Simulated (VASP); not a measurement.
## PbSe (Clausthalite): G0W0 quasiparticle levels with PBE

The system is PbSe (Clausthalite).

```xyz
2
Lattice="0.0000 3.0606 3.0606 3.0606 0.0000 3.0606 3.0606 3.0606 0.0000" Properties=species:S:1:pos:R:3 pbc="T T T"
Pb    0.0000    0.0000    0.0000
Se    3.0606    3.0606    3.0606
```

- Program: VASP 6.6.1
- Task: G0W0 quasiparticle levels
- Functional: PBE
- Potentials or basis: VASP PAW PBE potentials, release 64 (Pb_d_GW, Se_GW)
- Cutoff: 500 eV
- k mesh: 4 × 4 × 4
- Occupations: gaussian, width 0.01 eV
- Spin: no spin polarisation
- GW scheme: G0W0
- GW iterations: 1
- Cutoff of the response function: 150
- Frequency points: 50
- Empty bands: 239
- Further INCAR settings: ALGO = EVGW0; EDIFF = 1e-08; NBANDS = 250

The band gap on the k mesh, mean-field level is 0.29 eV, direct. The quasiparticle gap is 1.23 eV. The least direct quasiparticle gap is 1.23 eV.

Mean-field levels at points of the mesh, in eV from the valence-band top:
| k point | band 8 | band 9 | band 10 | band 11 | band 12 | band 13 | band 14 | band 15 |
| --- | --- | --- | --- | --- | --- | --- | --- | --- |
| (0.00, 0.00, 0.00) | -6.31 | -1.88 | -1.88 | -1.88 | 4.71 | 4.71 | 4.71 | 6.52 |
| (0.50, 0.00, 0.00) | -8.81 | -1.47 | -1.47 | 0.00 | 0.29 | 1.70 | 1.70 | 8.55 |
| (0.50, 0.50, 0.00) | -7.39 | -4.99 | -3.24 | -3.24 | 3.70 | 5.61 | 5.61 | 6.04 |

Wall time 120 s on 4 MPI ranks on Intel(R) Xeon(R) 6975P-C (Granite Rapids), on a shared host, peak memory 0.65 GiB a rank.

Caveat: the k mesh is coarse (spacing up to 0.44 Å⁻¹), so the values aren't converged; screening cutoff and mesh are small and nothing is extrapolated, so the quasiparticle values aren't converged; spin-orbit coupling is left out, which as a rule narrows the gap of such compounds by several tenths of an eV. A k mesh can miss the band edges.

Refining the calculation:

The output of the VASP run above holds a warning:

```
Automatic setting of frequency mesh for GW failed. Frequency mesh
properly not suitable for determining QP energies. Consider
increasing number of kpoints.
```

The frequency grid, with NOMEGA = 50 and OMEGAMAX left to VASP, is too coarse for a Kohn–Sham gap of 0.29 eV. The warning speaks of k-points, but it appears when OMEGAMAX/NOMEGA is more than about half the Kohn–Sham gap, and a denser frequency grid ends it on the same k mesh.

The run was repeated with these lines in the INCAR, all else as before:

```
NOMEGA = 240
OMEGAMAX = 30
```

The warning no longer appears. A third run, with NOMEGA = 368, tests whether that is enough.

|  | first run | second run | third run |
| --- | --- | --- | --- |
| quasiparticle gap (eV) | 1.23 | 0.60 | 0.59 |

The coarse grid made the gap 0.63 eV wider than the second run's. Refining further moves it by only 0.01 eV, so about 0.59 eV is the value to keep from these settings. The k mesh, the bands and the response cutoff are unchanged, so this says nothing about their convergence.

All runs used VASP 6.6.1, the later ones in a build with local bug fixes that don't change this comparison. The second took 11 min on one core of an Intel Xeon Platinum 8259CL, on a shared host.

The run was started with:

```sh
cat potpaw_PBE.64/Pb_d_GW/POTCAR potpaw_PBE.64/Se_GW/POTCAR > POTCAR
cp INCAR.step1 INCAR
mpirun -np 4 vasp_std > vasp.out
cp INCAR.step2 INCAR
mpirun -np 4 vasp_std > vasp.out
cp INCAR.step3 INCAR
mpirun -np 4 vasp_std > vasp.out
```
